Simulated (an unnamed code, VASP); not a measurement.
# AlPt2 (Pt-Al-Pt stack, (100) layers) in two plane-wave programs

Wanted: the spread between two codes on one cell, functional and k mesh. The structure shown is the start of the unnamed-code relaxation below; VASP solves that cell, so the two are compared at the walk's first step.

Main program and level: unnamed code; plane waves, with VASP 6.6.1 beside it; PBEsol.

## 1. Starting point

The cell holds 3 atoms: 2 Pt and 1 Al. Its edges and angles: a = 2.864 Å, b = 2.864 Å, c = 31.900 Å, α = 90.0°, β = 90.0°, γ = 90.0°. It derives from AlPt2. Vacuum lies along c. The height across the vacuum is the one that the program set for its solve, not the one typed.

## 2. The unnamed code: relaxation, PBEsol

The unnamed code runs on its PAW soft_1 files.

The two programs are compared at the cell with which this relaxation starts, whose forces are those of its first step.

Input file input.yaml:

```yaml
crystal:
  lattice:
    - [2.86378, 0.0, 0.0]
    - [0.0, 2.86378, 0.0]
    - [0.0, 0.0, 15.05]
  atoms:
    - { symbol: Pt, position: [0.0, 0.0, 0.3654485] }
    - { symbol: Al, position: [0.5, 0.5, 0.5] }
    - { symbol: Pt, position: [0.0, 0.0, 0.6345515] }
  periodic: [true, true, false]
kpoints:
  mp_grid: { grid: [8, 8, 1] }
hamiltonian:
  xc: pbesol
  pseudopotentials: { kind: paw, paw: { folder: soft_1 }, xc_functional: pbe }
scf:
  occupations: { method: gaussian, width: 0.1 }
output:
  forces: true
  stress: true
  eigenvalues: true
relax:
  adjacent_minimum: "off"
  f_tol: 0.05
  max_steps: 80
  cell: { stress_2d_tol: 0.02 }
```

On the command line:

```console
$ dft run input.yaml --threads 4 --pin off --max-ram 12288MiB --backend cpu --events-out ev --progress --plain --runs-dir out
```

Numbers of over 12 decimals in the logs are rounded to 6 here.

The log of the run:

```text
Warning: crystal.periodic: the lattice vector that does not repeat stood 0.000° off the slab's normal, 15.050 Å along it as the deck builds it. The run solves the slab on a vector along the normal, 31.900 Å long, with every atom where it was (on the deck's vector they left 11.00 Å outside them, and the widest stretch free of ions among them is 2.03 Å). A fractional position that the run reports is one of the run's ce [...]
The last accepted step is kept in <dir> (removed where the run ends without a failure and the disk answers)
crystal.periodic: the lattice vector that does not repeat stood 0.000° off the slab's normal, 15.050 Å along it as the deck builds it. The run solves the slab on a vector along the normal, 31.900 Å long, with every atom where it was (on the deck's vector they left 11.00 Å outside them, and the widest stretch free of ions among them is 2.03 Å). A fractional position that the run reports is one of the run's cell, which [...]
Engine: dft, aarch64-unknown-linux-gnu
Pseudopotentials: kind: paw
Pseudopotential: Pt, paw, valence charge 18, recommended cutoff 420 eV (normal), soft_1/Pt.paw
Pseudopotential: Al, paw, valence charge 3, recommended cutoff 420 eV (normal), soft_1/Al.paw
Functional definition: PBEsol
  exchange = pbesol_x
  correlation = pbesol_c
Crystal: 3 atoms, lattice volume = 261.619 Å³
Basis set: ecut = 420 eV, 5135 PW (Γ), exchange–correlation on 40×40×432 points (8 copies of the dense FFT grid, shifted against one another)
Bands: 24, of which v1, the nominal top of the filled ones, is band 20 counted from 1 (19 counted from 0)
Symmetry: 16 space group operations
Space group: P4/mmm (ITA 123), of the structure as read, at distance tolerance 6.4e-5 Å
k-points: 15 of 64
Non-local potential: Pt, projectors of the file, l = 0: 3, l = 1: 2, l = 2: 2, l = 3: 1
Non-local potential: Al, projectors of the file, l = 0: 2, l = 1: 2, l = 2: 1
PAW form: soft (Blöchl's): semilocal exchange-correlation on the pseudo side does not see the compensation charge
PAW frozen core: Pt, regenerated for the run's functional, and the local potential with it (the file was generated under x = pbe(κ = 0.804, μ = 0.219515), c = pbe(β = 0.066725))
PAW frozen core: Al, regenerated for the run's functional, and the local potential with it (the file was generated under x = pbe(κ = 0.804, μ = 0.219515), c = pbe(β = 0.066725))
PAW one-centre angular grid: Pt, 590 points (default); XC on 64 Gauss nodes
PAW one-centre angular grid: Al, 110 points (default); XC on 64 Gauss nodes
Initial density: superposition of atomic densities (neutral atoms: chi_scale 0, normalization atom)
Initial wavefunctions: pseudopotential atomic-orbital guess
Functional: x = pbesol(κ = 0.804, μ = 0.123457), c = pbesol(β = 0.046)
SCF iter   1: F=—  HF=-25295.815195 eV  |F-HF|=—  |Δ(HF+E_count)|=         —  Δρ=3.35e-2  dr2=5.25e0  ethr=3.10e-3  ⟨swp⟩=14.3  Hψ=2884  notcnv=0
[...]
iter 1 solved again at ethr=9.71e-6 eV; its pass at ethr=3.10e-3 eV (dr2=3.79e-3 eV) is discarded
SCF iter   1: F=—  HF=-25296.326112 eV  |F-HF|=—  |Δ(HF+E_count)|=         —  Δρ=9.27e-4  dr2=3.23e-3  ethr=9.71e-6  ⟨swp⟩=4.4  Hψ=2942  notcnv=0
preconditioner: auto → LDOS  [metal: Δε(μ)=0.077 eV  Ē_g=7.428 eV  σ=0.100 eV  W_gap=0.38  n_scr=20 (ndim 8)  ℏωp=11.4 eV  f_vac=0.768  D(μ)=2.16/eV (n_scr^D=12)  β→1.0]
SCF iter   2: F=—  HF=-25296.326188 eV  |F-HF|=—  |Δ(HF+E_count)|=   7.64e-5  Δρ=7.68e-4  dr2=4.98e-3  ethr=8.27e-6  ⟨swp⟩=3.1  Hψ=813  notcnv=0
SCF iter   3: F=—  HF=-25296.325426 eV  |F-HF|=—  |Δ(HF+E_count)|=   7.62e-4  Δρ=1.32e-4  dr2=7.23e-5  ethr=8.27e-6  ⟨swp⟩=2.9  Hψ=680  notcnv=0
SCF iter   4: F=—  HF=-25296.325424 eV  |F-HF|=—  |Δ(HF+E_count)|=   2.47e-6  Δρ=5.10e-5  dr2=5.67e-6  ethr=1.85e-7  ⟨swp⟩=3.3  Hψ=768  notcnv=0
SCF iter   5: F=—  HF=-25296.325424 eV  |F-HF|=—  |Δ(HF+E_count)|=   6.95e-7  Δρ=1.52e-5  dr2=4.34e-7  ethr=1.45e-8  ⟨swp⟩=3.7  Hψ=870  notcnv=0
SCF iter   6: F=-25296.325425 eV  HF=-25296.325425 eV  |F-HF|=1.50e-7  |Δ(HF+E_count)|=   7.66e-7  Δρ=5.10e-6  dr2=6.53e-8  ethr=7.69e-10  ⟨swp⟩=13.3  Hψ=2354  notcnv=0
SCF 4 converged in 6 iterations: F = -25296.325425 eV  dr2 = 6.53e-8
relax step   4: F+E_penalty+E_count = -25296.32542540 eV  Δ(F+E_penalty+E_count) = -3.450e-3 eV  max|allowed force component| = 1.889e-3 eV/Å  Δτ_max = 0.0122 Å  P = +0.452 N/m  Ω = 243.438 Å³  energy of the carried Pulay correction = +9.227e-4 eV  fix = [c, alpha, beta]  reactions: c +0.000 N/m  (6 SCF iters, dr2 threshold 3.00e-7 eV, accepted)
[...]
relax step   5: F+E_penalty+E_count = -25296.32579033 eV  Δ(F+E_penalty+E_count) = -3.649e-4 eV  max|allowed force component| = 7.464e-4 eV/Å  Δτ_max = 0.0036 Å  P = -0.006 N/m  Ω = 244.417 Å³  energy of the carried Pulay correction = +8.714e-4 eV  fix = [c, alpha, beta]  reactions: c +0.000 N/m  (7 SCF iters, dr2 threshold 2.58e-7 eV, accepted)
[...]
relax step   6: F+E_penalty+E_count = -25296.32473670 eV  Δ(F+E_penalty+E_count) = +1.054e-3 eV  max|allowed force component| = 9.123e-4 eV/Å  Δτ_max = 0.0000 Å  P = +0.002 N/m  Ω = 244.417 Å³  fix = [c, alpha, beta]  reactions: c +0.000 N/m  stress off target by 2.42e-3 N/m on what of the cell is left free  SCF on the basis re-selected at this cell (its energy is not comparable with the rows above)  (7 SCF iters)
basis re-selected at this cell: Δ(F+E_penalty+E_count) = +1.054e-3 eV, ΔP = +0.008 N/m vs the last step (what re-selecting the basis moved, of the pressure what is left beyond the Pulay correction that the steps carried, after the strain that the cell walked since its last selection, with what the two solves' SCF thresholds leave and, on support functions, any second-order correction that the steps lacked; it is no m [...]
SCF converged after 7 iterations
Free energy (F): -25296.324737 eV
Harris-Foulkes:  -25296.324737 eV  (|F-HF|=8.37e-11)
Internal energy: -25296.314319 eV  (E = F + TS)
E sigma→0 (E₀):  -25296.319528 eV
Entropy (-TS):   -0.010418 eV (-3.473 meV/atom)
Fermi energy:    -5.337395 eV
--- Per-component energies (eV) ---
  E_band       = -1296.635722
  E_kinetic    = 1224.178600
  E_local      = -113357.158805  (includes V_loc(G=0)·N_el)
  E_nonlocal   = 424.978631
  E_hartree    = 55815.588334
  E_xc         = -500.857443
  E_vxc        = -572.857972  (∫ρ·V_xc dr)
  E_paw        = -19150.219623  (= ΣΔE_a)
  E_vpaw       = -646.955045  (= ΣTr[D̂ρ^β])
  E_aug_tail   = 0.002269  (compensation charges beyond the density's cutoff)
  E_ewald      = 50246.580516
  E_core_change = 0.593202  (= ΣΔE_core)
  E_smearing   = -0.010418  (= −TS)
  E_closure    = -0.000000  (closes the sum)
  Σ components = -25296.324737   (vs F -25296.324737, Δ=0.00e0)
--- Forces (eV/Å), atoms counted from 1 ---
  atom   1  Pt    -0.00000000     0.00000000    -0.00091234
  atom   2  Al     0.00000000     0.00000000     0.00000000
  atom   3  Pt    -0.00000000     0.00000000     0.00091234
  max |Σ_I F_I| component: 1.08e-19 eV/Å
--- 2D stress c σ (N/m, compression-positive) ---
        0.002417      -0.000000       0.000000
       -0.000000       0.002417       0.000000
        0.000000       0.000000       0.000000
  P = ½ c Tr σ = 0.0024 N/m
--- Band table (eV; the first three rows and the last of 15) ---
  k-point 0: bands = [... 16 lower, -6.4962, -6.4962, -5.8922, -5.5691, -5.5195, -3.2239, -0.0867, 0.0569]
  k-point 1: bands = [... 16 lower, -6.9852, -6.4579, -5.8781, -5.8240, -5.2020, -2.5375, 0.2131, 0.3846]
  k-point 2: bands = [... 16 lower, -6.8820, -6.5484, -6.5090, -6.2942, -4.2295, -1.1840, -0.5297, 1.0974]
  k-point 14: bands = [... 16 lower, -4.1758, -4.1618, -3.3351, -3.3351, -0.8939, -0.5846, -0.5846, -0.4659]
--- Relaxed structure (5 steps of the walk, 5 accepted, 1 SCFs on fresh bases) ---
  F+E_penalty+E_count = -25296.32473670 eV   max|allowed force component| = 9.123e-4 eV/Å   (the final SCF, on the basis selected at the relaxed cell)
  cell:  # Å, volume = 244.4170 Å³
    - [2.768027, 0, 0.0]
    - [0, 2.768027, 0.0]
    - [0.0, 0.0, 31.900000]
  atoms:
    - { symbol: Pt, position: [0, 0, 0.184399] }
    - { symbol: Al, position: [0.500000, 0.500000, 0.235893] }
    - { symbol: Pt, position: [0, 0, 0.287388] }
```

Elapsed: 14 s, on 4 threads of Arm Neoverse V1, shared host; peak memory 0.56 GiB.

The column dr2 measures how far the density is from self-consistency, as an energy; F and HF (Harris–Foulkes) agree once it is small.

## 3. VASP: single point, PBEsol, start cell, pair 1

The same cell, functional, mesh and smearing now go to VASP, with its own data sets.

Lines of VASP's logs that name or quote its potential files are left out.

Input file INCAR:

```
SYSTEM = AlPt2
PREC = Accurate
ENCUT = 400
EDIFF = 1E-06
NELM = 120
ISMEAR = 0
SIGMA = 0.1
LREAL = .FALSE.
ALGO = Normal
GGA = PS
NBANDS = 17
LASPH = .TRUE.
LORBIT = 11
LWAVE = .FALSE.
LCHARG = .FALSE.
ISIF = 2
LDIPOL = .TRUE.
IDIPOL = 3
DIPOL = 0.5 0.5 0.236
LVHAR = .TRUE.
GGA_COMPAT = .FALSE.
NELMDL = -8
KPAR = 2
```

Input file POSCAR:

```
AlPt2
1.0
    2.8637800000      0.0000000000      0.0000000000
    0.0000000000      2.8637800000      0.0000000000
    0.0000000000      0.0000000000     31.9000000000
Pt Al
2 1
Direct
    0.0000000000      0.0000000000      0.1724137931
    0.0000000000      0.0000000000      0.2993730408
    0.5000000000      0.5000000000      0.2358934169
```

Input file KPOINTS:

```
Automatic mesh
0
Gamma
8 8 1
0 0 0
```

PAW data sets: Pt and Al (PBE family, release 64).

On the command line:

```console
$ mpirun -np 2 vasp_std
```

The log of the run:

```text
[banner, memory and clock lines left out]
running    2 mpi-ranks, on    1 nodes
 distrk:  each k-point on    1 cores,    2 groups
 distr:  one band on    1 cores,    1 groups

 POSCAR found type information on POSCAR PtAl
 POSCAR found :  2 types and       3 ions
|                                                                             |
|               ----> ADVICE to this user running VASP <----                  |
|                                                                             |
|     You enforced a specific xc type in the INCAR file but a different       |
|     [... a line on the potential file left out ...]
|     I HOPE YOU KNOW WHAT YOU ARE DOING!                                     |
|                                                                             |

 LDA part: xc-table for (Slater+PW92), standard interpolation
 POSCAR, INCAR and KPOINTS ok, starting setup
 FFT: planning ... GRIDC
 FFT: planning ... GRID_SOFT
 FFT: planning ... GRID
 WAVECAR not read
 entering main loop
       N       E                     dE             d eps       ncg     rms          rms(c)
DAV:   1     0.138108589060E+03    0.13811E+03   -0.66563E+03   510   0.788E+02
DAV:   2    -0.769509267908E+01   -0.14580E+03   -0.13728E+03   803   0.158E+02
DAV:   3    -0.183300470499E+02   -0.10635E+02   -0.10267E+02   587   0.506E+01
DAV:   4    -0.185560894250E+02   -0.22604E+00   -0.22526E+00   683   0.771E+00
DAV:   5    -0.185606194521E+02   -0.45300E-02   -0.45298E-02   743   0.107E+00
DAV:   6    -0.185607102309E+02   -0.90779E-04   -0.90776E-04   781   0.115E-01
DAV:   7    -0.185607136084E+02   -0.33776E-05   -0.33779E-05   736   0.141E-02
DAV:   8    -0.185607137431E+02   -0.13469E-06   -0.13450E-06   597   0.240E-03    0.854E+00
DAV:   9    -0.176978327202E+02    0.86288E+00   -0.45656E+00   543   0.152E+01    0.374E+00
DAV:  10    -0.175468036325E+02    0.15103E+00   -0.50989E-01   516   0.510E+00    0.200E+00
DAV:  11    -0.175107465370E+02    0.36057E-01   -0.10762E-01   587   0.213E+00    0.489E-01
DAV:  12    -0.175099888048E+02    0.75773E-03   -0.39802E-03   751   0.372E-01    0.259E-01
DAV:  13    -0.175093645339E+02    0.62427E-03   -0.25819E-03   606   0.322E-01    0.514E-02
DAV:  14    -0.175093940557E+02   -0.29522E-04   -0.12415E-04   701   0.773E-02    0.280E-02
DAV:  15    -0.175094578554E+02   -0.63800E-04   -0.19108E-04   540   0.627E-02    0.210E-02
DAV:  16    -0.175095134956E+02   -0.55640E-04   -0.53731E-06   630   0.132E-02    0.110E-02
DAV:  17    -0.175097119294E+02   -0.19843E-03   -0.29860E-05   515   0.244E-02    0.693E-03
DAV:  18    -0.175097922699E+02   -0.80340E-04   -0.39254E-06   521   0.771E-03    0.293E-03
DAV:  19    -0.175098310058E+02   -0.38736E-04   -0.11243E-06   454   0.388E-03    0.187E-03
DAV:  20    -0.175098634491E+02   -0.32443E-04   -0.14325E-06   452   0.327E-03    0.137E-03
DAV:  21    -0.175098740496E+02   -0.10600E-04   -0.22075E-07   413   0.125E-03    0.236E-04
DAV:  22    -0.175098769667E+02   -0.29171E-05   -0.52699E-08   379   0.732E-04    0.196E-04
DAV:  23    -0.175098786491E+02   -0.16824E-05   -0.29876E-08   358   0.455E-04    0.741E-05
DAV:  24    -0.175098792157E+02   -0.56669E-06   -0.77874E-09   381   0.258E-04
   1 F= -.17509879E+02 E0= -.17504068E+02  d E =-.116220E-01
```

OUTCAR, selected parts (step 3):

```text
ion  position               nearest neighbor table
   1  0.000  0.000  0.172-   3 2.86   3 2.86   3 2.86   3 2.86
   2  0.000  0.000  0.299-   3 2.86   3 2.86   3 2.86   3 2.86
   3  0.500  0.500  0.236-   1 2.86   1 2.86   1 2.86   1 2.86   2 2.86   2 2.86   2 2.86   2 2.86

  LATTYP: Found a simple tetragonal cell.
 ALAT       =     2.8637800000
 C/A-ratio  =    11.1391238154

 Subroutine GETGRP returns: Found 16 space group operations
 (whereof  8 operations were pure point group operations)

The static configuration has the point symmetry C_4v.
 The point group associated with its full space group is D_4h.

 Found     15 irreducible k-points:

   k-points           NKPTS =     15   k-points in BZ     NKDIM =     15   number of bands    NBANDS=     17

   dimension x,y,z NGX =    20 NGY =   20 NGZ =  210
   dimension x,y,z NGXF=    40 NGYF=   40 NGZF=  420

   ENCUT  =  400.0 eV  29.40 Ry    5.42 a.u.   4.67  4.67 52.02*2*pi/ulx,y,z

   NELECT =      23.0000    total number of electrons

 k-points in reciprocal lattice and weights: Automatic mesh
   0.00000000  0.00000000  0.00000000       0.016
   0.12500000  0.00000000  0.00000000       0.062
   0.25000000  0.00000000  0.00000000       0.062
   0.37500000  0.00000000  0.00000000       0.062
   0.50000000  0.00000000  0.00000000       0.031
   0.12500000  0.12500000  0.00000000       0.062
   0.25000000  0.12500000  0.00000000       0.125
   0.37500000  0.12500000  0.00000000       0.125
   0.50000000  0.12500000  0.00000000       0.062
[...]
0.50000000  0.37500000  0.00000000       0.062
   0.50000000  0.50000000  0.00000000       0.016

 dipolmoment           0.000000      0.000000      0.000000 electrons x Angstroem

 average (electrostatic) potential at core
       1 -75.6344       2 -75.6344       3 -83.3349

 E-fermi :  -2.6987

 k-point     1 :       0.0000    0.0000    0.0000
  band No.  band energies     occupation
    ...
      9      -3.6937      2.00000
     10      -3.6937      2.00000
     11      -3.4697      2.00000
     12      -2.7788      1.74277
     13      -2.7721      1.70085
     14      -1.7346      0.00000
     15       2.3861      0.00000
     16       2.6179      0.00000
     17       2.7509      0.00000

 k-point     2 :       0.1250    0.0000    0.0000
  band No.  band energies     occupation
    ...
      9      -3.7985      2.00000
     10      -3.6599      2.00000
     11      -3.0153      1.99999
     12      -3.0066      1.99999
     13      -2.9207      1.99831
     14      -1.0108      0.00000
     15       2.5934      0.00000
     16       2.9090      0.00000
     17       2.9910      0.00000

 k-point     3 :       0.2500    0.0000    0.0000
  band No.  band energies     occupation
    ...
      8      -4.6478      2.00000
      9      -3.7202      2.00000
     10      -3.6044      2.00000
     11      -3.5163      2.00000
     12      -3.4950      2.00000
     13      -2.2090      0.00000
     14       0.3294      0.00000
     15       0.4944      0.00000
     16       3.4529      0.00000
     17       3.7677      0.00000

  Total       -7.7638859     -7.7638859    -10.5674301      0.0000000      0.0000000      0.0000000
  in kB      -47.5466297    -47.5466297    -64.7157487      0.0000000      0.0000000      0.0000000
  external PRESSURE =     -53.2696694 kB  Pullay stress =       0.0000000 kB

  energy-cutoff  :      400.00
  volume of cell :      261.62
      direct lattice vectors                 reciprocal lattice vectors
     2.863780000  0.000000000  0.000000000     0.349188834  0.000000000  0.000000000
     0.000000000  2.863780000  0.000000000     0.000000000  0.349188834  0.000000000
     0.000000000  0.000000000 31.900000000     0.000000000  0.000000000  0.031347962

 POSITION                                       TOTAL-FORCE (eV/Angst)
 -----------------------------------------------------------------------------------
      0.00000      0.00000      5.50000         0.000000      0.000000      2.602374
      0.00000      0.00000      9.55000        -0.000000     -0.000000     -2.602374
      1.43189      1.43189      7.52500         0.000000      0.000000      0.000000
 -----------------------------------------------------------------------------------
    total drift:                                0.000000      0.000000     -0.000025

  FREE ENERGIE OF THE ION-ELECTRON SYSTEM (eV)
  ---------------------------------------------------
  free  energy   TOTEN  =       -17.5098792157 eV

  energy  without entropy=      -17.4982571773  energy(sigma->0) =      -17.50406820

 vacuum level on the upper side and lower side of the slab         2.671         2.671

 total charge
# of ion       s       p       d       tot
------------------------------------------
    1        0.612   0.316   8.079   9.006
    2        0.612   0.316   8.079   9.006
    3        0.367   0.286   0.000   0.652
--------------------------------------------------
tot          1.590   0.917  16.157  18.664

[... 3 further parts left out ...]
```

The run ends at a pressure of -5.33 GPa, with forces up to 2.6 eV/Å.

## 4. Differences

Known differences besides the potentials themselves: the unnamed code cuts the interaction across the vacuum, VASP repeats the sheet with a dipole correction (LDIPOL); the data sets hold 39 valence electrons in the unnamed code (on its PAW soft_1 files) and 23 in VASP; the cutoff is 420 eV in the unnamed code and 400 eV in VASP; the unnamed code makes its cores anew for this functional, VASP keeps those of its PBE data sets. Total energies have different zeros and are not compared.

Forces (eV/Å; atoms numbered as in POSCAR):

```tsv
atom	unnamed code x, y, z	VASP x, y, z
Pt1	0.000, 0.000, 2.599	0.000, 0.000, 2.602
Pt2	0.000, 0.000, -2.599	0.000, 0.000, -2.602
Al3	0.000, 0.000, 0.000	0.000, 0.000, 0.000
```

The forces differ by 1.6 meV/Å r.m.s., which is 0.1 % of the r.m.s. force of 1.227 eV/Å (both taken over all components). Where the cell holds vacuum, a pressure given here is an average over it and none of the material.

(Part 1 of 2 ends here.)

[Lines on the potential files, build, host, timing and source positions are cut from VASP's logs without a mark.]

[Logs are printed without paths, hosts, clocks, repeated set-up lines and the standing remarks that a program may print on its own settings, such as how far it seeks lower states.]

[Hosts, paths, dates, database ids (printed as entryN), source tags and the programs' standing remarks are cut or masked in the printed files.]
